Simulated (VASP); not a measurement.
# LiPd in VASP: settings compared

One slab, LiPd, is run at these levels: PBE+D4, PBE+ULG; tasks: relaxation of the atoms.

All numbers are computed with VASP 6.6.1; they aren't measurements. Logs are shortened: lines on timing, memory, paths and dates and some standing lists are left out, and cuts for length are marked.

## (1) The cell of the first run

The cell holds a slab with vacuum, 6 atoms: a = 2.767 Å, b = 2.767 Å, c = 25.372 Å, α = 90.00°, β = 90.00°, γ = 120.00°.

## (2) Relaxation of the atoms, PBE+D4 (the (0 0 1) slab of LiPd, cut from the database cell, not relaxed)

Contents of INCAR:

```
ALGO     = Normal         # electronic algorithm
DIPOL    = 0.5 0.5 0.500
EDIFF    = 1E-6           # SCF threshold, eV
EDIFFG   = -0.01          # ionic threshold
ENCUT    = 520            # plane-wave cutoff, eV
GGA      = PE             # functional
IBRION   = 2              # ionic algorithm
IDIPOL   = 3            
ISIF     = 2              # what is computed and relaxed
ISMEAR   = 0              # smearing method
IVDW     = 13             # dispersion correction
LASPH    = T              # aspherical terms in the spheres
LCHARG   = F              # write CHGCAR
LDIPOL   = T            
LREAL    = F              # projectors in reciprocal space
LWAVE    = F              # write WAVECAR
NELM     = 80             # most SCF steps
NSW      = 60             # ionic steps
PREC     = Accurate       # precision mode
SIGMA    = 0.05           # smearing width, eV
```

Contents of KPOINTS:

```
k-points
0
Gamma
  11 11 1
```

Contents of POSCAR:

```
LiPd
1.0
    2.7669990074      0.0000000000      0.0000000000
   -1.3834995037      2.3962914327      0.0000000000
    0.0000000000      0.0000000000     25.3725000000
Pd Li
3 3
Selective dynamics
Direct
    0.0000000000      0.0000000000      0.2955956252  F F F
    0.0000000000      0.0000000000      0.4591191250  F F F
    0.0000000000      0.0000000000      0.6226426249  T T T
    0.6666666667      0.3333333334      0.3773573751  F F F
    0.6666666667      0.3333333334      0.5408808750  T T T
    0.6666666667      0.3333333334      0.7044043748  T T T
```

Potentials or basis: VASP PAW PBE potentials, release 64 (Pd, Li_sv).

The run is started by

```sh
$ cat potpaw_PBE.64/Pd/POTCAR potpaw_PBE.64/Li_sv/POTCAR > POTCAR
$ mpirun -np 1 vasp_std > vasp.out
```

OUTCAR:

```text
EDIFF = 1E-6
   EDIFFG = -0.01
   ENCUT = 520
   GGA = PE
   IBRION = 2
   ISIF = 2
   ISMEAR = 0
   IVDW = 13
   LASPH = T
   LREAL = F
   NELM = 80
   NSW = 60
   PREC = Accurate

 ion  position               nearest neighbor table
   1  0.000  0.000  0.296-   4 2.62   4 2.62   4 2.62
   2  0.000  0.000  0.459-   4 2.62   4 2.62   4 2.62   5 2.62   5 2.62   5 2.62
   3  0.000  0.000  0.623-   6 2.62   5 2.62   6 2.62   6 2.62   5 2.62   5 2.62
   4  0.667  0.333  0.377-   1 2.62   2 2.62   1 2.62   1 2.62   2 2.62   2 2.62
   5  0.667  0.333  0.541-   3 2.62   3 2.62   3 2.62   2 2.62   2 2.62   2 2.62
   6  0.667  0.333  0.704-   3 2.62   3 2.62   3 2.62

  LATTYP: Found a hexagonal cell.
 ALAT       =     2.7669990074
 C/A-ratio  =     9.1696816414

  Lattice vectors:

 A1 = (   2.7669990074,   0.0000000000,   0.0000000000)
 A2 = (  -1.3834995037,   2.3962914327,   0.0000000000)
 A3 = (   0.0000000000,   0.0000000000,  25.3725000000)

Analysis of symmetry for initial positions (statically):
=====================================================================
 Subroutine PRICEL returns:
 Original cell was already a primitive cell.

 Routine SETGRP: Setting up the symmetry group for a
 hexagonal supercell.

 Subroutine GETGRP returns: Found  6 space group operations
 (whereof  6 operations were pure point group operations)
 out of a pool of 24 trial point group operations.

The static configuration has the point symmetry C_3v.

Analysis of symmetry for dynamics (positions and initial velocities):
=====================================================================
 Subroutine PRICEL returns:
 Original cell was already a primitive cell.

 Routine SETGRP: Setting up the symmetry group for a
 hexagonal supercell.

 Subroutine GETGRP returns: Found  6 space group operations
 (whereof  6 operations were pure point group operations)
 out of a pool of 24 trial point group operations.

The dynamic configuration has the point symmetry C_3v.

Analysis of constrained symmetry for selective dynamics:
=====================================================================
 Subroutine PRICEL returns:
 Original cell was already a primitive cell.

 Routine SETGRP: Setting up the symmetry group for a
 hexagonal supercell.

 Subroutine GETGRP returns: Found  6 space group operations
 (whereof  6 operations were pure point group operations)
 out of a pool of 24 trial point group operations.

The constrained configuration has the point symmetry C_3v.

 Subroutine INISYM returns: Found  6 space group operations
[... 116 lines left out ...]
     AMIX_MAG =   1.60;   BMIX_MAG =  1.00
  volume/ion in A,a.u.               =      28.04       189.22
  Fermi-wavevector in a.u.,A,eV,Ry     =   1.005678  1.900456 13.760780  1.011389
  Thomas-Fermi vector in A             =   2.138373
   LORBIT       =      0    0 simple, 1 ext, 2 COOP (PROOUT), +10 PAW based schemes
   GGA     = PE    functional components
   LHFCALC =     F    Hartree Fock is set to
   AEXX    =    0.0000 exact exchange contribution
   IVDW    =    13    specifies the selected vdW correction
   LEPSILON=     F    determine dielectric tensor
   LRPA    =     F    only Hartree local field effects (RPA)
 conjugate gradient relaxation of ions
 non-spin polarized calculation
 Gauss-broadening in eV      SIGMA  =   0.05
  energy-cutoff  :      520.00
  volume of cell :      168.23
 maximum number of plane-waves:      4558
 NGX is ok and might be reduce to    24
   NGX = 11   NGY = 11   NGZ = 95

 dipolmoment           0.000000      0.000000      0.031614 electrons x Angstroem

--------------------------------------- Ionic step        1  -------------------------------------------

 number of electron      39.0000016 magnetization

 Free energy of the ion-electron system (eV)
  ---------------------------------------------------
  ext. energy  EPLUGINS =         0.00000000
  ---------------------------------------------------
  free energy    TOTEN  =       -22.93138570 eV

  energy without entropy =      -22.92671965  energy(sigma->0) =      -22.92905268

------------------------ aborting loop because EDIFF is reached ----------------------------------------

  DFT-D4 for vdW energy calculation

  Edisp (eV):   -1.01585
[... 117 lines left out ...]
  FREE ENERGIE OF THE ION-ELECTRON SYSTEM (eV)
  ---------------------------------------------------
  free  energy   TOTEN  =       -23.9582525770 eV

  energy  without entropy=      -23.9537643434  energy(sigma->0) =      -23.95600846

[... ionic steps 4 to 12 ...]

--------------------------------------- Ionic step       13  -------------------------------------------

 number of electron      39.0000008 magnetization

------------------------ aborting loop because EDIFF is reached ----------------------------------------
[... 83 lines left out ...]
--------------------------------------- Ionic step       15  -------------------------------------------

 number of electron      39.0000007 magnetization

 dipolmoment           0.000000      0.000000     -0.051998 electrons x Angstroem

 Free energy of the ion-electron system (eV)
  ---------------------------------------------------
  ext. energy  EPLUGINS =         0.00000000
  ---------------------------------------------------
  free energy    TOTEN  =       -22.94183752 eV

  energy without entropy =      -22.93792844  energy(sigma->0) =      -22.93988298

 E-fermi :   0.8335     XC(G=0):  -6.0393

 val. band max:        0.8055262318   @ k =   0.4545   0.0000   0.0000
 cond. band min:       0.8519044016   @ k =   0.4545   0.0000   0.0000
 fundamental gap:      0.0463781698
 Fermi energy:         0.8335068990

 k-point     1 :       0.0000    0.0000    0.0000
  band No.  band energies     occupation
      1     -45.4583      2.00000
      2     -44.7412      2.00000
      3     -44.4976      2.00000
      4      -4.9543      2.00000
      5      -4.7280      2.00000
      6      -4.1656      2.00000
[... 405 lines left out ...]
     22       4.8473      0.00000
     23       5.1835      0.00000

------------------------ aborting loop because EDIFF is reached ----------------------------------------

 vacuum level on the upper side and lower side of the slab       (xc-potential included)        -0.821         0.614

  DFT-D4 for vdW energy calculation

  Edisp (eV):   -1.02038

  FORCE on cell =-STRESS in cart. coord.  units (eV):
  Direction    XX          YY          ZZ          XY          YZ          ZX
  --------------------------------------------------------------------------------------
  -------------------------------------------------------------------------------------
  Total      -0.25311    -0.25311    -0.43780     0.00000     0.00000     0.00000
  in kB      -2.41047    -2.41047    -4.16938     0.00000     0.00000     0.00000
  external pressure =       -3.00 kB  Pullay stress =        0.00 kB
[... 21 lines left out ...]
  FREE ENERGIE OF THE ION-ELECTRON SYSTEM (eV)
  ---------------------------------------------------
  free  energy   TOTEN  =       -23.9622135997 eV

  energy  without entropy=      -23.9583045177  energy(sigma->0) =      -23.96025906

 reached required accuracy - stopping structural energy minimisation

 vacuum level on the upper side and lower side of the slab         4.429         5.897
```

CONTCAR:

```text
LiPd
   1.00000000000000
     2.7669990073999999    0.0000000000000000    0.0000000000000000
    -1.3834995037000000    2.3962914327000000    0.0000000000000000
     0.0000000000000000    0.0000000000000000   25.3724999999999987
  Pd              Li
     3     3
Selective dynamics
Direct
     0.0000000000000000    0.0000000000000000    0.2955956252000007   F   F   F
     0.0000000000000000    0.0000000000000000    0.4591191250000008   F   F   F
     0.0000000000000000    0.0000000000000000    0.6217351149429127   T   T   T
     0.6666666667000030    0.3333333333999988    0.3773573750999972   F   F   F
     0.6666666667000030    0.3333333333999988    0.5394631009096283   T   T   T
     0.6666666667000030    0.3333333333999988    0.6995286458312657   T   T   T

  0.00000000E+00  0.00000000E+00  0.00000000E+00
  0.00000000E+00  0.00000000E+00  0.00000000E+00
  0.00000000E+00  0.00000000E+00  0.00000000E+00
  0.00000000E+00  0.00000000E+00  0.00000000E+00
  0.00000000E+00  0.00000000E+00  0.00000000E+00
  0.00000000E+00  0.00000000E+00  0.00000000E+00
```

Run time: 15 min. Hardware: 1 thread of Intel Xeon Platinum 8375C at 2.90GHz (Ice Lake), shared host; peak memory 0.36 GiB.

Results:

| Property | Result |
| --- | --- |
| Free energy | -23.9622 eV |
| Energy gained by relaxing | 2.5 meV/atom |
| Ionic steps | 15 |
| Dispersion energy per atom | -0.170 eV |

The path:
```csv
step,energy change (eV),largest force (eV/Å),pressure (GPa)
1,0.0000,0.2557,-0.69
2,-0.0055,0.2454,-0.65
3,-0.0110,0.2499,-0.54
4,-0.0111,0.2496,-0.54
5,-0.0116,0.2487,-0.53
6,-0.0125,0.2460,-0.47
7,-0.0126,0.2453,-0.46
8,-0.0131,0.2457,-0.44
9,-0.0140,0.2462,-0.41
10,-0.0138,0.2454,-0.32
11,-0.0143,0.2446,-0.37
12,-0.0147,0.2457,-0.35
13,-0.0149,0.2473,-0.32
14,-0.0149,0.2492,-0.27
15,-0.0150,0.2479,-0.30
```

Final structure:
```
Pd Li
1.0
     2.76700    0.00000    0.00000
    -1.38350    2.39629    0.00000
     0.00000    0.00000   25.37250
Pd Li
3 3
Cartesian
  0.0000 0.0000 7.5000
  0.0000 0.0000 11.6490
  0.0000 0.0000 15.7750
  1.3835 0.7988 9.5745
  1.3835 0.7988 13.6875
  1.3835 0.7988 17.7488
```

Caveat: the cutoff is under 1.25 times the usual one of these potentials, so pressure, stress and relaxed cells hold a basis-set (Pulay) error; the bands computed are all filled at some k points, so no gap is given.

## (3) Relaxation of the atoms, PBE+ULG (the (0 0 1) slab of LiPd, cut from the database cell, not relaxed)

Contents of INCAR:

```
SYSTEM = LiPd
PREC     = Accurate       ! precision mode
ENCUT    = 500            ! plane-wave cutoff, eV
EDIFF    = 1E-6           ! SCF threshold, eV
ISMEAR   = -1             ! smearing method
SIGMA    = 0.02           ! smearing width, eV
LREAL    = .FALSE.        ! projectors in reciprocal space
LASPH    = .TRUE.         ! aspherical terms in the spheres
NELM     = 60             ! most SCF steps
ALGO     = Normal         ! electronic algorithm
ISIF     = 2              ! what is computed and relaxed
LWAVE    = .FALSE.        ! write WAVECAR
LCHARG   = .FALSE.        ! write CHGCAR
LDIPOL   = .TRUE.       
IDIPOL   = 3            
DIPOL    = 0.5 0.5 0.500
GGA      = PE             ! functional
IVDW     = 3              ! dispersion correction
IBRION   = 2              ! ionic algorithm
NSW      = 60             ! ionic steps
EDIFFG   = -0.01          ! ionic threshold
```

Contents of KPOINTS:

```
Automatic mesh
0
G
  11 11 1
  0 0 0
```

Contents of POSCAR:

```
LiPd
1.0
    2.7669990074      0.0000000000      0.0000000000
   -1.3834995037      2.3962914327      0.0000000000
    0.0000000000      0.0000000000     25.3725000000
Pd Li
3 3
Direct
    0.0000000000      0.0000000000      0.2955956252
    0.0000000000      0.0000000000      0.4591191250
    0.0000000000      0.0000000000      0.6226426249
    0.6666666667      0.3333333334      0.3773573751
    0.6666666667      0.3333333334      0.5408808750
    0.6666666667      0.3333333334      0.7044043748
```

Potentials or basis: VASP PAW PBE potentials, release 54 (Pd, Li).

The run is started by

```sh
$ cat potpaw_PBE.54/Pd/POTCAR potpaw_PBE.54/Li/POTCAR > POTCAR
$ mpirun -np 1 vasp_std > vasp.out
```

It took 9.1 min on 1 thread of Intel Xeon Platinum 8375C at 2.90GHz (Ice Lake), shared host; peak memory 0.29 GiB.

The run converged. Its results:

| Property | Result |
| --- | --- |
| Free energy | -22.9755 eV |
| Energy gained by relaxing | 3.6 meV/atom |
| Ionic steps | 10 |
| Largest force after relaxing | 0.010 eV/Å |
| Dispersion energy per atom | -0.009 eV |

Forces on the atoms (eV/Å):
```
Pd   0.000  0.000 -0.004
Pd   0.000  0.000 -0.007
Pd   0.000  0.000  0.010
Li   0.000  0.000 -0.005
Li   0.000  0.000 -0.002
Li   0.000  0.000  0.008
```

Step by step:
| step | energy change (eV) | largest force (eV/Å) | pressure (GPa) |
| --- | --- | --- | --- |
| 1 | 0.0000 | 0.3309 | 0.29 |
| 2 | -0.0104 | 0.2366 | 0.32 |
| 3 | -0.0200 | 0.0998 | 0.47 |
| 4 | -0.0200 | 0.0944 | 0.45 |
| 5 | -0.0208 | 0.0652 | 0.47 |
| 6 | -0.0212 | 0.0459 | 0.45 |
| 7 | -0.0213 | 0.0292 | 0.47 |
| 8 | -0.0215 | 0.0230 | 0.46 |
| 9 | -0.0216 | 0.0193 | 0.43 |
| 10 | -0.0217 | 0.0098 | 0.43 |

Final structure:
```
CELL_PARAMETERS angstrom
2.76700 0.00000 0.00000
-1.38350 2.39629 0.00000
0.00000 0.00000 25.37250
ATOMIC_POSITIONS crystal
Pd 0.00000 0.00000 0.29551
Pd 0.00000 0.00000 0.45988
Pd 0.00000 0.00000 0.62499
Li 0.66667 0.33333 0.37543
Li 0.66667 0.33333 0.54140
Li 0.66667 0.33333 0.70279
```

Levels at points of the mesh, in eV from the Fermi level:
```
           k point  band 13  band 14  band 15  band 16  band 17  band 18  band 19  band 20
(0.00, 0.00, 0.00)    -1.68    -1.09    -1.09    -0.97    -0.97    -0.53    -0.53    -0.48
```

Caveat: the bands computed are all filled at some k points, so no gap is given.

In VASP's log, the TOTEN of an electronic step leaves out the dispersion correction, which the final TOTEN includes.

Checking the settings:

The output of one of the VASP runs behind these results (LiPd, PBE with IVDW 3, 11×11×1 mesh) holds a warning:

```
Your highest band is occupied at some k-points! Unless you are
performing a calculation for an insulator or semiconductor, without
unoccupied bands, you have included TOO FEW BANDS!! Please increase
the parameter NBANDS in file INCAR to ensure that the highest band
is unoccupied at all k-points. It is always recommended to include
a few unoccupied bands to accelerate the convergence of
molecular-dynamics runs (even for insulators or semiconductors),
since the presence of unoccupied bands improves wavefunction
prediction and helps to suppress 'band-crossings'.
```

With 20 bands the highest one wasn't always empty. A run without an empty band can't tell whether further states should be occupied, and if they should, its results are off.

So the calculation was run again with this line in the INCAR, and nothing else changed:

```
NBANDS = 28
```

The warning no longer appears.

|  | first run | second run |
| --- | --- | --- |
| energy per atom, σ → 0 (eV) | -3.8289 | -3.8289 |
| pressure (GPa) | 0.43 | 0.42 |

Here the values hardly move, which could only be known by checking.

Both runs used VASP 6.6.1, the later one in a build with local bug fixes. The second took 198 s on one core of an Intel Xeon 6975P-C, on a shared host.
